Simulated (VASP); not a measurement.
# ZnAu: formation energy of Ni on the Zn site, part 3 of 5

How easily does Ni on the Zn site form in ZnAu? The host is relaxed first, then a supercell is run with and without the defect. The start is a cell from a database of measured crystal structures.

VASP 6.6.1, plane waves and PAW; the level of theory is named at each step.

So far. Step 2 (Relaxing the host crystal): The run ended after 3 ionic steps, 0.006 eV below its first step, once forces and stress met EDIFFG = -0.02. Step 3 (The supercell without the defect): The host is treated as a metal, as its relaxation found a gap under 0.3 eV or none, and only the neutral defect is run.

## Step 4: Reference Ni

This step: PBEsol, spin-polarised from a ferromagnetic start (one magnetic atom a cell); plane waves and PAW (Ni) (VASP 6.6.1).

System of this step: Ni. Symmetry: Fm-3m, No. 225, cubic system. Conventional cell: a = 3.520 Å, b = 3.520 Å, c = 3.520 Å, α = 90.00°, β = 90.00°, γ = 90.00°. Ni has 12 Ni at 2.49 Å nearest.

The reference for Ni is its crystal, relaxed at the cutoff of the large cell.

INCAR

```
SYSTEM = Ni
PREC = Normal
ENCUT = 300
EDIFF = 1E-05
NELM = 120
ISMEAR = 1
SIGMA = 0.1
LREAL = Auto
ALGO = Fast
GGA = PS
NBANDS = 12
ISPIN = 2
MAGMOM = 0.7
LASPH = .TRUE.
LMAXMIX = 4
LORBIT = 11
LWAVE = .FALSE.
LCHARG = .FALSE.
KPAR = 4
IBRION = 2
NSW = 25
ISIF = 3
EDIFFG = -0.02
POTIM = 0.4
```

POSCAR

```
Ni
1.0
    0.0000000000      1.7600000000      1.7600000000
    1.7600000000      0.0000000000      1.7600000000
    1.7600000000      1.7600000000      0.0000000000
Ni
1
Direct
    0.0000000000      0.0000000000      0.0000000000
```

KPOINTS

```
Automatic mesh
0
Gamma
13 13 13
0 0 0
```

PAW data sets: Ni (PBE family, release 64).

Command:

```
$ mpirun -np 4 vasp_std
```

The log of the run:

```text
[banner, memory and clock lines left out]
running    4 mpi-ranks, on    1 nodes
 distrk:  each k-point on    1 cores,    4 groups
 distr:  one band on    1 cores,    1 groups

 POSCAR found type information on POSCAR Ni
 POSCAR found :  1 types and       1 ions
|                                                                             |
|               ----> ADVICE to this user running VASP <----                  |
|                                                                             |
|     You have a (more or less) 'small supercell' and for smaller cells       |
|     it is recommended to use the reciprocal-space projection scheme!        |
|     The real-space optimization is not efficient for small cells and it     |
|     is also less accurate ...                                               |
|     Therefore, set LREAL=.FALSE. in the INCAR file.                         |
|                                                                             |

 [... a notice as in an earlier step ...]

 LDA part: xc-table for (Slater+PW92), standard interpolation
 POSCAR, INCAR and KPOINTS ok, starting setup
 FFT: planning ... GRIDC
 FFT: planning ... GRID_SOFT
 FFT: planning ... GRID
 WAVECAR not read
 entering main loop
       N       E                     dE             d eps       ncg     rms          rms(c)
DAV:   1     0.173771546648E+02    0.17377E+02   -0.32776E+03  4524   0.695E+02
DAV:   2    -0.682173699571E+01   -0.24199E+02   -0.22592E+02  4384   0.125E+02
DAV:   3    -0.732901706813E+01   -0.50728E+00   -0.50533E+00  4604   0.204E+01
[... 6 lines left out ...]
RMM:  10    -0.613133203265E+01    0.63360E-03   -0.34571E-04  4036   0.239E-01    0.415E-02
RMM:  11    -0.613130772749E+01    0.24305E-04   -0.61672E-05  3863   0.675E-02    0.360E-02
RMM:  12    -0.613130801584E+01   -0.28835E-06   -0.80855E-06  3043   0.216E-02
   1 F= -.61313080E+01 E0= -.61313201E+01  d E =-.613131E+01  mag=     0.6290
 curvature:   0.00 expect dE= 0.000E+00 dE for cont linesearch  0.000E+00
 trial: gam= 0.00000 g(F)=  0.215E-62 g(S)=  0.602E-01 ort = 0.000E+00 (trialstep = 0.100E+01)
 search vector abs. value=  0.602E-01
 bond charge predicted
       N       E                     dE             d eps       ncg     rms          rms(c)
DAV:   1    -0.738766217415E+01   -0.12564E+01   -0.16548E+01  4860   0.537E+01    0.952E+00
RMM:   2    -0.645191703567E+01    0.93575E+00   -0.22435E+00  4032   0.192E+01    0.469E+00
RMM:   3    -0.617494478394E+01    0.27697E+00   -0.33189E-01  4032   0.725E+00    0.179E+00
RMM:   4    -0.614560868386E+01    0.29336E-01   -0.53675E-03  4056   0.665E-01    0.673E-01
RMM:   5    -0.614061183488E+01    0.49968E-02   -0.24229E-03  4040   0.577E-01    0.311E-01
RMM:   6    -0.614065466934E+01   -0.42834E-04   -0.97258E-04  4058   0.366E-01    0.111E-01
RMM:   7    -0.614066987914E+01   -0.15210E-04   -0.17354E-04  4016   0.890E-02    0.412E-02
RMM:   8    -0.614066809966E+01    0.17795E-05   -0.19686E-05  3322   0.340E-02
   2 F= -.61406681E+01 E0= -.61407106E+01  d E =-.936008E-02  mag=     0.6210
 trial-energy change:   -0.009360  1 .order   -0.009303   -0.060245    0.041640
 step:   0.5913(harm=  0.5913)  dis= 0.00000  next Energy=    -6.149120 (dE=-0.178E-01)
 bond charge predicted
       N       E                     dE             d eps       ncg     rms          rms(c)
DAV:   1    -0.636557838661E+01   -0.22491E+00   -0.29043E+00  5024   0.240E+01    0.395E+00
RMM:   2    -0.621749728261E+01    0.14808E+00   -0.39656E-01  4032   0.770E+00    0.218E+00
RMM:   3    -0.615510074232E+01    0.62397E-01   -0.57518E-02  4032   0.304E+00    0.751E-01
RMM:   4    -0.615003997557E+01    0.50608E-02   -0.12020E-03  4051   0.317E-01    0.339E-01
RMM:   5    -0.614969404112E+01    0.34593E-03   -0.47039E-04  4046   0.241E-01    0.898E-02
RMM:   6    -0.614963021027E+01    0.63831E-04   -0.13122E-04  4173   0.101E-01    0.450E-02
RMM:   7    -0.614962998237E+01    0.22790E-06   -0.24182E-05  3427   0.470E-02
   3 F= -.61496300E+01 E0= -.61496533E+01  d E =-.183220E-01  mag=     0.6241
 curvature:  -0.30 expect dE=-0.646E-05 dE for cont linesearch -0.646E-05
 trial: gam=-0.01868 g(F)=  0.347E-62 g(S)=  0.219E-04 ort = 0.115E-02 (trialstep = 0.918E+00)
 search vector abs. value=  0.803E-08
 reached required accuracy - stopping structural energy minimisation
```

Run time: 12 s. Hardware: 4 MPI ranks of AMD EPYC 7R43, shared host; peak memory 0.32 GiB; 46 s of CPU time.

Parts of OUTCAR (step 4):

```text
  LATTYP: Found a face centered cubic cell.
 ALAT       =     3.5200000000

The static configuration has the point symmetry O_h .

[... 39 lines left out ...]
      9      37.7093      0.00000
     10      37.7098      0.00000
     11      42.0519      0.00000
    ...

 k-point     3 :       0.1538    0.0000    0.0000
  band No.  band energies     occupation
    ...
      2       7.1167      1.00000
      3       7.5130      1.00000
      4       7.5130      1.00000
      5       8.5422      1.00000
      6       8.5422      1.00000
      7      29.7610      0.00000
      8      34.9199      0.00000
      9      36.9120      0.00000
     10      36.9210      0.00000
     11      42.3428      0.00000
    ...

 k-point     4 :       0.2308    0.0000    0.0000
  band No.  band energies     occupation
    ...
      2       6.9856      1.00000
      3       7.5816      1.00000
      4       7.5816      1.00000
      5       8.6208      1.00000
      6       8.6208      1.00000
      7      25.7406      0.00000
      8      34.3211      0.00000
      9      36.2349      0.00000
     10      36.2357      0.00000
     11      42.2021      0.00000
    ...

  Total       -0.0137375     -0.0137375     -0.0137375      0.0000000      0.0000000      0.0000000
  in kB       -2.1216662     -2.1216662     -2.1216662      0.0000000      0.0000000      0.0000000
  external PRESSURE =      -2.1216662 kB  Pullay stress =       0.0000000 kB

  energy-cutoff  :      300.00
  volume of cell :       10.37
      direct lattice vectors                 reciprocal lattice vectors
     0.000000000  1.731027654  1.731027654    -0.288845761  0.288845761  0.288845761
     1.731027654  0.000000000  1.731027654     0.288845761 -0.288845761  0.288845761
     1.731027654  1.731027654  0.000000000     0.288845761  0.288845761 -0.288845761

 POSITION                                       TOTAL-FORCE (eV/Angst)
 -----------------------------------------------------------------------------------
      0.00000      0.00000      0.00000         0.000000      0.000000     -0.000000
 -----------------------------------------------------------------------------------
    total drift:                               -0.000000     -0.000000      0.000000

  FREE ENERGIE OF THE ION-ELECTRON SYSTEM (eV)
  ---------------------------------------------------
  free  energy   TOTEN  =        -6.1496299824 eV

  energy  without entropy=       -6.1496999688  energy(sigma->0) =       -6.14965331

 total charge
# of ion       s       p       d       tot
------------------------------------------
    1        0.522   0.548   8.321   9.391

 magnetization (x)
# of ion       s       p       d       tot
------------------------------------------
    1       -0.005  -0.023   0.657   0.630

[... 2 parts as in an earlier step ...]

[... 11 further parts left out ...]
```

CONTCAR:

```
Ni
   1.00000000000000
     0.0000000000000000    1.7310276543682752    1.7310276543682752
     1.7310276543682752    0.0000000000000000    1.7310276543682752
     1.7310276543682752    1.7310276543682752    0.0000000000000000
  Ni
     1
Direct
     0.0000000000000000    0.0000000000000000    0.0000000000000000
```

The cell holds one magnetic atom, so no antiferromagnetic order fits into it.

The steps of the relaxation:

| step | energy less that of the first step (eV) | largest force (eV/Å) | pressure (GPa) | volume (Å³) |
| --- | --- | --- | --- | --- |
| 1 | 0.0000 | 0.0000 | -10.60 | 10.90 |
| 2 | -0.0094 | 0.0000 | 7.97 | 10.02 |
| 3 | -0.0183 | 0.0000 | -0.21 | 10.37 |

| conventional cell, symmetrised | before | after | change |
| --- | --- | --- | --- |
| a (Å) | 3.520 | 3.462 | -1.6 % |
| b (Å) | 3.520 | 3.462 | -1.6 % |
| c (Å) | 3.520 | 3.462 | -1.6 % |
| volume (Å³/atom) | 10.90 | 10.37 | -4.9 % |

Final coordinates:

```
Ni
1.0
     0.00000    1.73103    1.73103
     1.73103    0.00000    1.73103
     1.73103    1.73103    0.00000
Ni
1
Direct
  0.00000 0.00000 0.00000
```

This step gave:

| Quantity | Value |
| --- | --- |
| electronic cycles | 27 |
| electrons | 10 |
| free energy (TOTEN) | -6.150 eV |
| Fermi energy | 9.898 eV |
| moment of the cell, from the last line of the log | 0.6241 μB |

Spin moment in the PAW sphere by atom:

| atom | spin moment in the PAW sphere (μB) |
| --- | --- |
| Ni1 | 0.630 |

The run ended after 3 ionic steps, 0.018 eV below its first step, once forces and stress met EDIFFG = -0.02.

Energy at zero smearing: -6.14965 eV.

## Step 5: Reference Zn

This step: PBEsol; plane waves and PAW (Zn) (VASP 6.6.1).

System of this step: Zn. Symmetry: P6_3/mmc, No. 194, hexagonal system. The conventional cell has a = 2.660 Å, b = 2.660 Å, c = 4.937 Å, α = 90.00°, β = 90.00°, γ = 120.00°. Zn has 12 Zn at 2.66 to 2.91 Å nearest.

The reference for Zn is its crystal, relaxed at the cutoff of the large cell.

INCAR

```
SYSTEM = Zn
PREC = Normal
ENCUT = 300
EDIFF = 1E-05
NELM = 120
ISMEAR = 1
SIGMA = 0.1
LREAL = Auto
ALGO = Fast
GGA = PS
NBANDS = 18
LORBIT = 11
LWAVE = .FALSE.
LCHARG = .FALSE.
KPAR = 4
LASPH = .TRUE.
IBRION = 2
NSW = 25
ISIF = 3
EDIFFG = -0.02
POTIM = 0.4
```

POSCAR

```
Zn
1.0
    2.6600000000      0.0000000000      0.0000000000
   -1.3300000000      2.3036275741      0.0000000000
    0.0000000000      0.0000000000      4.9369600000
Zn
2
Direct
    0.0000000000      0.0000000000      0.0000000000
    0.3333333333      0.6666666667      0.5000000000
```

KPOINTS

```
Automatic mesh
0
Gamma
11 11 6
0 0 0
```

PAW data sets: Zn (PBE family, release 64).

Command:

```
$ mpirun -np 4 vasp_std
```

The log of the run:

```text
[banner, memory and clock lines left out]
running    4 mpi-ranks, on    1 nodes
 distrk:  each k-point on    1 cores,    4 groups
 distr:  one band on    1 cores,    1 groups

 POSCAR found type information on POSCAR Zn
 POSCAR found :  1 types and       2 ions
 [... a notice as in an earlier step ...]

 [... a notice as in an earlier step ...]

 LDA part: xc-table for (Slater+PW92), standard interpolation
 POSCAR, INCAR and KPOINTS ok, starting setup
 FFT: planning ... GRIDC
 FFT: planning ... GRID_SOFT
 FFT: planning ... GRID
 WAVECAR not read
 entering main loop
       N       E                     dE             d eps       ncg     rms          rms(c)
DAV:   1     0.848634045939E+02    0.84863E+02   -0.91310E+03  2360   0.147E+03
DAV:   2    -0.531987537953E+00   -0.85395E+02   -0.83662E+02  2330   0.240E+02
DAV:   3    -0.340205553306E+01   -0.28701E+01   -0.28627E+01  2586   0.520E+01
[... 5 lines left out ...]
RMM:   9    -0.313018061029E+01    0.79462E-04   -0.15793E-03  2304   0.551E-01    0.867E-02
RMM:  10    -0.313014756625E+01    0.33044E-04   -0.15382E-04  2288   0.126E-01    0.347E-03
RMM:  11    -0.313014852048E+01   -0.95424E-06   -0.98542E-06  1373   0.276E-02
   1 F= -.31301485E+01 E0= -.31301720E+01  d E =-.313015E+01
 curvature:   0.00 expect dE= 0.000E+00 dE for cont linesearch  0.000E+00
 trial: gam= 0.00000 g(F)=  0.542E-45 g(S)=  0.494E-01 ort = 0.000E+00 (trialstep = 0.100E+01)
 search vector abs. value=  0.494E-01
 bond charge predicted
       N       E                     dE             d eps       ncg     rms          rms(c)
DAV:   1    -0.426709070223E+01   -0.11369E+01   -0.99366E+00  2448   0.561E+01    0.763E+00
RMM:   2    -0.328469787358E+01    0.98239E+00   -0.36826E+00  2305   0.244E+01    0.231E+00
RMM:   3    -0.319858582432E+01    0.86112E-01   -0.17234E-01  2304   0.553E+00    0.139E+00
RMM:   4    -0.315767384848E+01    0.40912E-01   -0.14189E-02  2304   0.886E-01    0.116E-01
RMM:   5    -0.315734543330E+01    0.32842E-03   -0.19165E-03  2304   0.586E-01    0.710E-02
RMM:   6    -0.315736352431E+01   -0.18091E-04   -0.24700E-04  2300   0.144E-01    0.176E-02
RMM:   7    -0.315736227950E+01    0.12448E-05   -0.36394E-05  1822   0.749E-02
   2 F= -.31573623E+01 E0= -.31573509E+01  d E =-.272138E-01
[... from here on, the cycles between the ionic steps are left out ...]
   3 F= -.31577255E+01 E0= -.31576827E+01  d E =-.275770E-01
   4 F= -.31562280E+01 E0= -.31561204E+01  d E =-.260794E-01
   5 F= -.31574570E+01 E0= -.31573859E+01  d E =-.273085E-01
   6 F= -.31576331E+01 E0= -.31575732E+01  d E =-.274846E-01
   7 F= -.31577052E+01 E0= -.31576538E+01  d E =-.275567E-01
   8 F= -.31620868E+01 E0= -.31620152E+01  d E =-.438160E-02
   9 F= -.31679411E+01 E0= -.31678144E+01  d E =-.102359E-01
  10 F= -.31721737E+01 E0= -.31722287E+01  d E =-.144685E-01
  11 F= -.31665415E+01 E0= -.31665427E+01  d E =-.883633E-02
  12 F= -.31797094E+01 E0= -.31794604E+01  d E =-.220042E-01
  13 F= -.31814266E+01 E0= -.31812305E+01  d E =-.237214E-01
  14 F= -.31834619E+01 E0= -.31833021E+01  d E =-.257567E-01
  15 F= -.31835321E+01 E0= -.31833215E+01  d E =-.702012E-04
  16 F= -.31851401E+01 E0= -.31849761E+01  d E =-.167815E-02
  17 F= -.31851271E+01 E0= -.31849622E+01  d E =-.166516E-02
  18 F= -.31851297E+01 E0= -.31849654E+01  d E =-.166776E-02
  19 F= -.31854669E+01 E0= -.31852866E+01  d E =-.337191E-03
  20 F= -.31854809E+01 E0= -.31853012E+01  d E =-.351185E-03
 curvature:  -0.72 expect dE=-0.100E-03 dE for cont linesearch -0.591E-04
 ZBRENT: interpolating
 opt :   0.9368  next Energy=    -3.185523 (dE=-0.393E-03)
 bond charge predicted
       N       E                     dE             d eps       ncg     rms          rms(c)
DAV:   1    -0.318621302354E+01   -0.72249E-03   -0.95725E-03  2514   0.150E+00    0.196E-01
RMM:   2    -0.318556883073E+01    0.64419E-03   -0.18675E-03  2304   0.518E-01    0.794E-02
RMM:   3    -0.318547568597E+01    0.93145E-04   -0.88475E-05  2304   0.109E-01    0.446E-02
RMM:   4    -0.318543404854E+01    0.41637E-04   -0.35907E-05  1900   0.508E-02    0.641E-03
RMM:   5    -0.318543400417E+01    0.44367E-07   -0.84518E-06  1365   0.378E-02
  21 F= -.31854340E+01 E0= -.31852570E+01  d E =-.304321E-03
 curvature:  -0.50 expect dE=-0.130E-04 dE for cont linesearch -0.610E-05
 trial: gam= 0.00000 g(F)=  0.347E-44 g(S)=  0.259E-04 ort =-0.814E-04 (trialstep = 0.135E+01)
 search vector abs. value=  0.259E-04
 reached required accuracy - stopping structural energy minimisation
```

Run time: 46 s. Hardware: 4 MPI ranks; peak memory 0.36 GiB; 3 min of CPU time.

Parts of OUTCAR (step 5):

```text
   k-points           NKPTS =     64   k-points in BZ     NKDIM =     64   number of bands    NBANDS=     18

   ENCUT  =  300.0 eV  22.05 Ry    4.70 a.u.   3.76  3.76  6.97*2*pi/ulx,y,z

   NELECT =      24.0000    total number of electrons

 E-fermi :   3.7081

 k-point     1 :       0.0000    0.0000    0.0000
  band No.  band energies     occupation
    ...
      9      -3.9655      2.00000
     10      -3.5545      2.00000
     11      -3.5545      2.00000
     12       0.1728      2.00000
     13       2.1565      2.00000
     14      19.6841      0.00000
     15      19.6841      0.00000
     16      21.6377      0.00000
     17      21.7302      0.00000
     18      22.5701      0.00000

  Total       -0.0189726     -0.0189726     -0.0248973      0.0000000      0.0000000      0.0000000
  in kB       -1.0910337     -1.0910337     -1.4317327      0.0000000      0.0000000      0.0000000
  external PRESSURE =      -1.2046000 kB  Pullay stress =       0.0000000 kB

 POSITION                                       TOTAL-FORCE (eV/Angst)
 -----------------------------------------------------------------------------------
      0.00000      0.00000      0.00000         0.000000     -0.000000      0.000000
     -0.00000      1.55383      2.22080        -0.000000      0.000000      0.000000
 -----------------------------------------------------------------------------------
    total drift:                                0.000000     -0.000000     -0.000000

  FREE ENERGIE OF THE ION-ELECTRON SYSTEM (eV)
  ---------------------------------------------------
  free  energy   TOTEN  =        -3.1854340042 eV

  energy  without entropy=       -3.1849029373  energy(sigma->0) =       -3.18525698

[... 1 part as in an earlier step ...]

[... 15 further parts left out ...]
```

CONTCAR:

```
Zn
   1.00000000000000
     2.6913196172749045    0.0000000000000000    0.0000000000000000
    -1.3456598086374523    2.3307511582978839   -0.0000000000000000
     0.0000000000000000   -0.0000000000000000    4.4415973577172823
  Zn
     2
Direct
     0.0000000000000000    0.0000000000000000    0.0000000000000000
     0.3333333332999970    0.6666666667000030    0.5000000000000000
```

The run keeps the 24 symmetry operations of its start, so it cannot find a distortion of lower symmetry.

The steps of the relaxation:

| step | energy less that of the first step (eV) | largest force (eV/Å) | pressure (GPa) | volume (Å³) |
| --- | --- | --- | --- | --- |
| 1 | 0.0000 | 0.0000 | -4.88 | 30.25 |
| 2 | -0.0272 | 0.0000 | -0.47 | 28.67 |
| 3 | -0.0276 | 0.0000 | -0.55 | 28.47 |
| 4 | -0.0261 | 0.0000 | 1.01 | 28.08 |
| 5 | -0.0273 | 0.0000 | 0.56 | 28.30 |
| 6 | -0.0275 | 0.0000 | 0.71 | 28.37 |
| 7 | -0.0276 | 0.0000 | 0.48 | 28.42 |
| 8 | -0.0319 | 0.0000 | 0.11 | 28.34 |
| 9 | -0.0378 | 0.0000 | 0.12 | 28.19 |
| 10 | -0.0420 | 0.0000 | -0.03 | 27.86 |
| 11 | -0.0364 | 0.0000 | 3.55 | 27.12 |
| 12 | -0.0496 | 0.0000 | 1.74 | 27.67 |
| 13 | -0.0513 | 0.0000 | 1.56 | 27.41 |
| 14 | -0.0533 | 0.0000 | 1.61 | 27.52 |
| 15 | -0.0534 | 0.0000 | -0.12 | 28.17 |
| 16 | -0.0550 | 0.0000 | 0.21 | 27.78 |
| 17 | -0.0550 | 0.0000 | 0.50 | 27.77 |
| 18 | -0.0550 | 0.0000 | 0.56 | 27.78 |
| 19 | -0.0553 | 0.0000 | 0.15 | 27.91 |
| 20 | -0.0553 | 0.0000 | 0.02 | 27.90 |
| 21 | -0.0553 | 0.0000 | -0.12 | 27.86 |

| conventional cell, symmetrised | before | after | change |
| --- | --- | --- | --- |
| a (Å) | 2.660 | 2.691 | +1.2 % |
| b (Å) | 2.660 | 2.691 | +1.2 % |
| c (Å) | 4.937 | 4.442 | -10.0 % |
| volume (Å³/atom) | 15.13 | 13.93 | -7.9 % |

Final coordinates:

```xyz
2
Lattice="2.6913 0.0000 0.0000 -1.3457 2.3308 0.0000 0.0000 0.0000 4.4416" Properties=species:S:1:pos:R:3 pbc="T T T"
Zn    0.0000    0.0000    0.0000
Zn    0.0000    1.5538    2.2208
```

This step gave:

- electronic cycles: 127
- electrons: 24
- free energy (TOTEN): -3.185 eV
- energy at zero smearing: -3.185 eV
- Fermi energy: 3.708 eV

The run ended after 21 ionic steps, 0.055 eV below its first step, once forces and stress met EDIFFG = -0.02.

The edges of the cell as typed change unequally, by -10.0 to +1.2 %. In a metal that hangs on the k mesh, which was not refined here; the energy is less touched by it than the shape.

Energy at zero smearing: -3.18526 eV.

## A fault in the set-up: too coarse a k mesh for zinc's shape

The relaxation in step 5 has an 11×11×6 mesh, and ends at c/a = 1.650, where about 1.86 is measured. Zinc's energy changes very little with c/a, and its unusually long axis comes from details of the Fermi surface. On a coarse mesh the sampling error is larger than that, and makes false minima. VASP doesn't warn of it.

Below, "first run" is the relaxation in step 5. The reruns start where that run ended, on denser meshes, with tighter thresholds and a higher cutoff for a clean stress. Each is started again from its own end until its cell changes by under 0.1 %. Changes from the first run's INCAR to the rerun's:

```diff
-ENCUT = 300
+ENCUT = 520
-EDIFF = 1E-05
+EDIFF = 1E-08
-KPAR = 4
+KPAR = 16
-NSW = 25
+NSW = 80
-EDIFFG = -0.02
+EDIFFG = -0.002
```

The rerun's KPOINTS:

```
Automatic mesh
0
Gamma
54 54 30
0 0 0
```

KPAR sets how the ranks divide the work, and VASP may round the number of bands up to suit it. The runs side by side:

| run | ENCUT (eV) | k mesh | lattice constant a (Å) | lattice constant c (Å) | c/a | wall time |
| --- | --- | --- | --- | --- | --- | --- |
| first run | 300 | 11×11×6 | 2.691 | 4.442 | 1.650 | 46 s on 4 ranks |
| the same again | 300 | 11×11×6 | 2.691 | 4.442 | 1.650 | 42 s on 4 ranks |
| test | 520 | 20×20×12 | 2.643 | 4.655 | 1.762 | 3.7 min on 8 ranks, 2 runs |
| test | 520 | 26×26×14 | 2.632 | 4.712 | 1.790 | 2.3 min on 16 ranks, 2 runs |
| test | 520 | 30×30×16 | 2.607 | 4.857 | 1.863 | 5.3 min on 16 ranks, 3 runs |
| test | 520 | 36×36×20 | 2.610 | 4.834 | 1.852 | 4.7 min on 32 ranks, 3 runs |
| test | 520 | 46×46×24 | 2.617 | 4.792 | 1.831 | 7.4 min on 32 ranks, 3 runs |
| rerun | 520 | 54×54×30 | 2.615 | 4.809 | 1.839 | 13 min on 32 ranks, 3 runs |

The last three rows agree within 0.043 Å and 0.022 in c/a, so the tabulated values have converged to about that. The first run was on 4 MPI ranks of AMD EPYC 7R43 (Zen 3), shared host. The later ones used another build of VASP 6.6.1, on AMD EPYC (Zen 3, Zen 4 and Zen 5) in virtual machines on shared hosts, so their times compare only roughly.

The lattice constant a goes from 2.691 to 2.615 Å (-2.9 %), the lattice constant c goes from 4.442 to 4.809 Å (+8.3 %) and c/a goes from 1.650 to 1.839 (+11.4 %). The short axis came from the settings, and isn't this functional's prediction for zinc. Other numbers and conclusions above that rest on the first settings weren't redone in this section, and may shift too.

(Part 3 of 5 ends here.)

[Lines on the potential files, build, host, timing and source positions are cut from VASP's logs without a mark.]

[Logs are printed without paths, hosts, clocks, repeated set-up lines and the standing remarks that a program may print on its own settings, such as how far it seeks lower states.]

[Hosts, paths, dates, database ids (printed as entryN), source tags and the programs' standing remarks are cut or masked in the printed files.]

[In band tables of VASP the shares of atoms and orbitals are scaled to a sum of 1 inside the atoms' spheres.]

[Runs that stopped without an error message from VASP are left out.]
